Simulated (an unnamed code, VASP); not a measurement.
# BN (Qingsongite) in two plane-wave programs, part 2 of 2

One calculation is typed for both programs; each brings its own data sets and cutoff. How far apart do they land?

VASP 6.6.1 and the unnamed code.

So far: Set-up; the unnamed code: G0W0 gap, PBE.

### Step 3. VASP: G0W0 gap, PBE

Level of this step: G0W0 on PBE; plane waves and PAW (N_GW, B_GW) (VASP).

The same cell, functional and mesh now go to VASP, with its own data sets and cutoff.

Lines of VASP's logs that name or quote its potential files are left out.

The run reads the wave functions of an earlier VASP run, which isn't shown here.

INCAR reads:

```
SYSTEM = BN
PREC = Accurate
ENCUT = 450
ISMEAR = 0
SIGMA = 0.01
LREAL = .FALSE.
GGA = PE
NBANDS = 56
ALGO = EVGW0
NELMGW = 1
ENCUTGW = 150
NOMEGA = 48
PRECFOCK = Fast
NBANDSGW = 16
LWAVE = .FALSE.
LCHARG = .FALSE.
```

POSCAR reads:

```
BN
1.0
    0.0000000000      1.8253972035      1.8253972035
    1.8253972035      0.0000000000      1.8253972035
    1.8253972035      1.8253972035      0.0000000000
N B
1 1
Direct
    0.7500000000      0.7500000000      0.7500000000
    0.0000000000      0.0000000000      0.0000000000
```

KPOINTS reads:

```
Automatic mesh
0
Gamma
8 8 8
0 0 0
```

PAW data sets: N_GW and B_GW (PBE family, release 64).

On the command line:

```
$ mpirun -np 8 vasp_std
```

Numbers of over 12 decimals in the logs are rounded to 6 here.

Output:

```text
[banner, memory and clock lines left out]
running    8 mpi-ranks, on    1 nodes
 distrk:  each k-point on    8 cores,    1 groups
 distr:  one band on    1 cores,    8 groups

 POSCAR found type information on POSCAR N B
 POSCAR found :  2 types and       2 ions
|                                                                             |
|           W    W    AA    RRRRR   N    N  II  N    N   GGGG   !!!           |
|           W    W   A  A   R    R  NN   N  II  NN   N  G    G  !!!           |
|           W    W  A    A  R    R  N N  N  II  N N  N  G       !!!           |
|           W WW W  AAAAAA  RRRRR   N  N N  II  N  N N  G  GGG   !            |
|           WW  WW  A    A  R   R   N   NN  II  N   NN  G    G                |
|           W    W  A    A  R    R  N    N  II  N    N   GGGG   !!!           |
|                                                                             |
|     For optimal performance we recommend to set                             |
|       NCORE = 2 up to number-of-cores-per-socket                            |
|     NCORE specifies how many cores store one orbital (NPAR=cpu/NCORE).      |
|     This setting can greatly improve the performance of VASP for DFT.       |
|     The default, NCORE=1 might be grossly inefficient on modern             |
|     multi-core architectures or massively parallel machines. Do your [...]  |
|     Unfortunately you need to use the default for GW and RPA                |
|     calculations (for HF NCORE is supported but not extensively tested      |
|     yet).                                                                   |
|                                                                             |

|                                                                             |
|           W    W    AA    RRRRR   N    N  II  N    N   GGGG   !!!           |
|           W    W   A  A   R    R  NN   N  II  NN   N  G    G  !!!           |
|           W    W  A    A  R    R  N N  N  II  N N  N  G       !!!           |
|           W WW W  AAAAAA  RRRRR   N  N N  II  N  N N  G  GGG   !            |
|           WW  WW  A    A  R   R   N   NN  II  N   NN  G    G                |
|           W    W  A    A  R    R  N    N  II  N    N   GGGG   !!!           |
|                                                                             |
|     The default for ENCUTGWSOFT is different in this version of VASP.       |
|     please manually set ENCUTGWSOFT =150 in the INCAR file.                 |
|                                                                             |

 LDA part: xc-table for (Slater+PW92), standard interpolation
 found WAVECAR, reading the header
 POSCAR, INCAR and KPOINTS ok, starting setup
 FFT: planning ... GRIDC
 FFT: planning ... GRID_SOFT
 FFT: planning ... GRID
 reading WAVECAR
 the WAVECAR file was read successfully
 initial charge from wavefunction

 The Fermi energy was updated, please check that it is located mid-gap
 values below the HOMO (VB) or above the LUMO (CB) will cause erroneous energies
 E-fermi :   9.3169

 calculate exact exchange contribution
 the WAVEDER file was read successfully
energies w=
    0.000    0.000    1.042    0.000    2.080    0.000    3.110    0.000
    4.128    0.000    5.131    0.000    6.118    0.000    7.087    0.000
    8.038    0.000    8.972    0.000    9.889    0.000   10.791    0.000
   11.680    0.000   12.559    0.000   13.429    0.000   14.295    0.000
   15.159    0.000   16.025    0.000   16.897    0.000   17.779    0.000
   18.674    0.000   19.589    0.000   20.527    0.000   21.496    0.000
   22.503    0.000   23.553    0.000   24.658    0.000   25.826    0.000
   27.071    0.000   28.408    0.000   29.853    0.000   31.430    0.000
   33.164    0.000   35.090    0.000   37.252    0.000   39.707    0.000
   42.526    0.000   45.813    0.000   49.704    0.000   54.395    0.000
   60.171    0.000   67.466    0.000   76.976    0.000   89.884    0.000
  108.382    0.000  137.039    0.000  187.215    0.000  297.161    0.000
 responsefunction array rank=      64
 LDA part: xc-table for (Slater+PW92), standard interpolation

 allocating   6 responsefunctions rank=    64
 shmem allocating  48 responsefunctions rank=    64
 response function shared by NCSHMEM nodes    1
 Doing            6  frequencies on each core in blocks of           48
NQ=   1    0.0000    0.0000    0.0000,
|.........|.........|.........|.........|.........|.........|.........|.........
 performed        264000 updates of chi_q(r,r)
 total number of BLAS operations          7.38 Gflops
NQ=   2    0.1250    0.0000    0.0000,
|.........|.........|.........|.........|.........|.........|.........|.........
 performed        778000 updates of chi_q(r,r)
 total number of BLAS operations         21.21 Gflops
NQ=   3    0.2500    0.0000    0.0000,
|.........|.........|.........|.........|.........|.........|.........|.........
 performed       1292000 updates of chi_q(r,r)
 total number of BLAS operations         33.65 Gflops
NQ=   4    0.3750    0.0000    0.0000,
|.........|.........|.........|.........|.........|.........|.........|.........
 performed       1806000 updates of chi_q(r,r)
 total number of BLAS operations         42.35 Gflops
NQ=   5    0.5000    0.0000    0.0000,
|.........|.........|.........|.........|.........|.........|.........|.........
 performed       2219000 updates of chi_q(r,r)
 total number of BLAS operations         51.30 Gflops
NQ=   6    0.1250    0.1250    0.0000,
|.........|.........|.........|.........|.........|.........|.........|.........
 performed       2718000 updates of chi_q(r,r)
 total number of BLAS operations         65.22 Gflops
NQ=   7    0.2500    0.1250    0.0000,
|.........|.........|.........|.........|.........|.........|.........|.........
 performed       3597000 updates of chi_q(r,r)
 total number of BLAS operations         85.74 Gflops
NQ=   8    0.3750    0.1250    0.0000,
|.........|.........|.........|.........|.........|.........|.........|.........
 performed       4476000 updates of chi_q(r,r)
 total number of BLAS operations        102.63 Gflops
NQ=   9    0.5000    0.1250    0.0000,
|.........|.........|.........|.........|.........|.........|.........|.........
 performed       5355000 updates of chi_q(r,r)
 total number of BLAS operations        119.53 Gflops
NQ=  10   -0.3750    0.1250    0.0000,
|.........|.........|.........|.........|.........|.........|.........|.........
 performed       6234000 updates of chi_q(r,r)
 total number of BLAS operations        137.83 Gflops
NQ=  11   -0.2500    0.1250    0.0000,
|.........|.........|.........|.........|.........|.........|.........|.........
 performed       7113000 updates of chi_q(r,r)
 total number of BLAS operations        156.86 Gflops
NQ=  12   -0.1250    0.1250    0.0000,
|.........|.........|.........|.........|.........|.........|.........|.........
 performed       7820000 updates of chi_q(r,r)
 total number of BLAS operations        175.25 Gflops
NQ=  13    0.2500    0.2500    0.0000,
|.........|.........|.........|.........|.........|.........|.........|.........
 performed       8319000 updates of chi_q(r,r)
 total number of BLAS operations        186.06 Gflops
NQ=  14    0.3750    0.2500    0.0000,
|.........|.........|.........|.........|.........|.........|.........|.........
 performed       9198000 updates of chi_q(r,r)
 total number of BLAS operations        203.66 Gflops
NQ=  15    0.5000    0.2500    0.0000,
|.........|.........|.........|.........|.........|.........|.........|.........
 performed      10077000 updates of chi_q(r,r)
 total number of BLAS operations        221.25 Gflops
NQ=  16   -0.3750    0.2500    0.0000,
|.........|.........|.........|.........|.........|.........|.........|.........
 performed      10956000 updates of chi_q(r,r)
 total number of BLAS operations        237.46 Gflops
NQ=  17   -0.2500    0.2500    0.0000,
|.........|.........|.........|.........|.........|.........|.........|.........
 performed      11663000 updates of chi_q(r,r)
 total number of BLAS operations        251.05 Gflops
NQ=  18    0.3750    0.3750    0.0000,
|.........|.........|.........|.........|.........|.........|.........|.........
 performed      12162000 updates of chi_q(r,r)
 total number of BLAS operations        261.86 Gflops
NQ=  19    0.5000    0.3750    0.0000,
|.........|.........|.........|.........|.........|.........|.........|.........
 performed      13041000 updates of chi_q(r,r)
 total number of BLAS operations        278.07 Gflops
NQ=  20   -0.3750    0.3750    0.0000,
|.........|.........|.........|.........|.........|.........|.........|.........
 performed      13748000 updates of chi_q(r,r)
 total number of BLAS operations        293.38 Gflops
NQ=  21    0.5000    0.5000    0.0000,
|.........|.........|.........|.........|.........|.........|.........|.........
 performed      14113000 updates of chi_q(r,r)
 total number of BLAS operations        300.11 Gflops
NQ=  22    0.3750    0.2500    0.1250,
|.........|.........|.........|.........|.........|.........|.........|.........
 performed      15092000 updates of chi_q(r,r)
 total number of BLAS operations        319.71 Gflops
NQ=  23    0.5000    0.2500    0.1250,
|.........|.........|.........|.........|.........|.........|.........|.........
 performed      16222000 updates of chi_q(r,r)
 total number of BLAS operations        342.32 Gflops
NQ=  24   -0.3750    0.2500    0.1250,
|.........|.........|.........|.........|.........|.........|.........|.........
 performed      17137000 updates of chi_q(r,r)
 total number of BLAS operations        362.13 Gflops
NQ=  25    0.5000    0.3750    0.1250,
|.........|.........|.........|.........|.........|.........|.........|.........
 performed      18116000 updates of chi_q(r,r)
 total number of BLAS operations        380.19 Gflops
NQ=  26   -0.3750    0.3750    0.1250,
|.........|.........|.........|.........|.........|.........|.........|.........
 performed      19246000 updates of chi_q(r,r)
 total number of BLAS operations        402.80 Gflops
NQ=  27   -0.2500    0.3750    0.1250,
|.........|.........|.........|.........|.........|.........|.........|.........
 performed      20161000 updates of chi_q(r,r)
 total number of BLAS operations        420.38 Gflops
NQ=  28   -0.3750    0.5000    0.1250,
|.........|.........|.........|.........|.........|.........|.........|.........
 performed      20870000 updates of chi_q(r,r)
 total number of BLAS operations        434.57 Gflops
NQ=  29   -0.2500    0.5000    0.2500,
|.........|.........|.........|.........|.........|.........|.........|.........
 performed      21362000 updates of chi_q(r,r)
 total number of BLAS operations        446.93 Gflops
 resolving degeneracies of screened two electron integrals

 calculate QP shifts <psi_nk| G(iteration)W_0 |psi_nk>: iteration 1
 entering main loop
```

Hardware: 8 MPI ranks of Intel Xeon 6975P-C (Granite Rapids), shared host.

OUTCAR, selected parts (step 3):

```text
ion  position               nearest neighbor table
   1  0.750  0.750  0.750-   2 1.58   2 1.58   2 1.58   2 1.58
   2  0.000  0.000  0.000-   1 1.58   1 1.58   1 1.58   1 1.58

  LATTYP: Found a face centered cubic cell.
 ALAT       =     3.6507944070

 Subroutine GETGRP returns: Found 24 space group operations
 (whereof 24 operations were pure point group operations)

The static configuration has the point symmetry T_d .

 Found     29 irreducible k-points:

   k-points           NKPTS =     29   k-points in BZ     NKDIM =    512   number of bands    NBANDS=     56

   dimension x,y,z NGX =    18 NGY =   18 NGZ =   18
   dimension x,y,z NGXF=    36 NGYF=   36 NGZF=   36

   ENCUT  =  450.0 eV  33.07 Ry    5.75 a.u.   4.47  4.47  4.47*2*pi/ulx,y,z

   NELECT =       8.0000    total number of electrons

  energy-cutoff  :      450.00
  volume of cell :       12.16
      direct lattice vectors                 reciprocal lattice vectors
     0.000000000  1.825397203  1.825397203    -0.273912987  0.273912987  0.273912987
     1.825397203  0.000000000  1.825397203     0.273912987 -0.273912987  0.273912987
     1.825397203  1.825397203  0.000000000     0.273912987  0.273912987 -0.273912987

 k-points in reciprocal lattice and weights: Automatic mesh
   0.00000000  0.00000000  0.00000000       0.002
   0.12500000  0.00000000  0.00000000       0.016
   0.25000000  0.00000000  0.00000000       0.016
   0.37500000  0.00000000  0.00000000       0.016
   0.50000000  0.00000000  0.00000000       0.008
   0.12500000  0.12500000  0.00000000       0.012
   0.25000000  0.12500000  0.00000000       0.047
   0.37500000  0.12500000  0.00000000       0.047
   0.50000000  0.12500000  0.00000000       0.047
[...]
-0.37500000  0.50000000  0.12500000       0.023
  -0.25000000  0.50000000  0.25000000       0.012

 E-fermi :   9.3169

 QP shifts <psi_nk| G(iteration)W_0 |psi_nk>: iteration 1
 for sc-GW calculations column KS-energies equals QP-energies in previous step
 and V_xc(KS)=  KS-energies - (<T + V_ion + V_H > + <T+V_H+V_ion>^1  + <V_x>^1)
 k-point   1 :       0.0000    0.0000    0.0000
  band No.  KS-energies  QP-energies   sigma(KS)   V_xc(KS)     V^pw_x(r,r')   Z            occupation Imag(sigma)
      1     -12.7999     -14.7566     -17.9330     -15.4224     -26.3524       0.7794       2.0000       1.4462
      2       7.1040       6.3461     -19.1088     -18.1884     -21.7175       0.8235       2.0000       0.0832
      3       7.1040       6.3461     -19.1088     -18.1884     -21.7175       0.8235       2.0000       0.0832
      4       7.1040       6.3461     -19.1088     -18.1884     -21.7175       0.8235       2.0000       0.0832
      5      15.7809      17.1070     -12.0813     -13.6776      -6.9527       0.8307       0.0000      -0.0971
      6      15.7809      17.1070     -12.0813     -13.6776      -6.9527       0.8307       0.0000      -0.0971
      7      15.7809      17.1070     -12.0813     -13.6776      -6.9527       0.8307       0.0000      -0.0971
      8      16.9672      18.1416     -13.9212     -15.3637      -8.4472       0.8142       0.0000      -0.1155
    ...

 k-point   2 :       0.1250    0.0000    0.0000
  band No.  KS-energies  QP-energies   sigma(KS)   V_xc(KS)     V^pw_x(r,r')   Z            occupation Imag(sigma)
      1     -12.4309     -14.3497     -17.9571     -15.4884     -26.3077       0.7773       2.0000       1.3938
      2       5.2619       4.2906     -18.4478     -17.2591     -21.3597       0.8171       2.0000       0.0935
      3       6.7328       5.9363     -18.9170     -17.9487     -21.5727       0.8226       2.0000       0.0849
      4       6.7328       5.9363     -18.9170     -17.9487     -21.5727       0.8226       2.0000       0.0849
      5      16.0632      17.2940     -12.6082     -14.0949      -7.4516       0.8279       0.0000      -0.0997
      6      16.3337      17.7058     -12.2654     -13.9238      -7.0253       0.8274       0.0000      -0.1012
      7      16.3337      17.7058     -12.2654     -13.9238      -7.0253       0.8274       0.0000      -0.1012
      8      18.2022      19.5886     -14.0556     -15.7668      -8.3901       0.8102       0.0000      -0.1257
    ...

 k-point   3 :       0.2500    0.0000    0.0000
  band No.  KS-energies  QP-energies   sigma(KS)   V_xc(KS)     V^pw_x(r,r')   Z            occupation Imag(sigma)
      1     -11.3601     -13.1836     -18.0658     -15.7128     -26.2156       0.7749       2.0000       1.2408
      2       1.7352       0.4239     -17.7555     -16.1161     -21.5302       0.7999       2.0000       0.1302
      3       6.0064       5.1292     -18.6645     -17.5945     -21.4609       0.8198       2.0000       0.0890
      4       6.0064       5.1292     -18.6645     -17.5945     -21.4609       0.8198       2.0000       0.0890
      5      16.4347      17.5898     -12.9439     -14.3456      -7.7122       0.8240       0.0000      -0.1038
      6      17.2618      18.6856     -12.4094     -14.1370      -6.9677       0.8241       0.0000      -0.1098
      7      17.2618      18.6856     -12.4094     -14.1370      -6.9677       0.8241       0.0000      -0.1098
      8      20.2858      21.8397     -14.0992     -16.0469      -7.9393       0.7978       0.0000      -0.1564
    ...

 k-point   4 :       0.3750    0.0000    0.0000
  band No.  KS-energies  QP-energies   sigma(KS)   V_xc(KS)     V^pw_x(r,r')   Z            occupation Imag(sigma)
      1      -9.7868     -11.4723     -18.4103     -16.2021     -26.2687       0.7633       2.0000       1.0216
      2      -1.6250      -3.1501     -17.1132     -15.1480     -21.7722       0.7761       2.0000       0.2029
      3       5.4268       4.4854     -18.5451     -17.3931     -21.4820       0.8173       2.0000       0.0929
      4       5.4268       4.4854     -18.5451     -17.3931     -21.4820       0.8173       2.0000       0.0929
      5      16.7428      17.8517     -13.1396     -14.4863      -7.8574       0.8234       0.0000      -0.1067
      6      17.6340      19.0224     -12.2789     -13.9628      -6.7974       0.8245       0.0000      -0.1125
      7      17.6340      19.0224     -12.2789     -13.9628      -6.7974       0.8245       0.0000      -0.1125
      8      21.6326      23.1427     -13.6028     -15.5216      -7.0787       0.7870       0.0000      -0.1868
    ...

[... 4 further parts left out ...]
```

### Step 4. Comparison

Known differences besides the potentials themselves: the two programs' PAW sets differ in cores and partial waves; the cutoff is 420 eV in the unnamed code and 450 eV in VASP; VASP leaves aspherical gradient terms in its spheres out (LASPH is not set), the unnamed code keeps them; the unnamed code integrates over frequency by contour deformation, VASP on a grid of NOMEGA points. Total energies have different zeros and are not compared.

The two programs side by side:

| quantity | unnamed code | VASP | difference |
| --- | --- | --- | --- |
| G0W0 gap on the mesh (eV) | 5.96 | 5.89 | +0.06 |
| PBE gap under it (eV) | 4.44 | 4.43 | +0.01 |

### Step 5. What came out

| Item | Value |
| --- | --- |
| difference in G0W0 gap on the mesh (G0W0 gap, PBE) | 0.063 eV |

The difference in G0W0 gap on the mesh is 0.063 eV (G0W0 gap, PBE), within the 0.15 eV picked in this series as the mark of a large difference. Such differences can come from data sets, numerical settings and the points named under the comparisons, not from the functional's error against experiment.

[Lines on the potential files, build, host, timing and source positions are cut from VASP's logs without a mark.]

[Logs are printed without paths, hosts, clocks, repeated set-up lines and the standing remarks that a program may print on its own settings, such as how far it seeks lower states.]

[Hosts, paths, dates, database ids (printed as entryN), source tags and the programs' standing remarks are cut or masked in the printed files.]
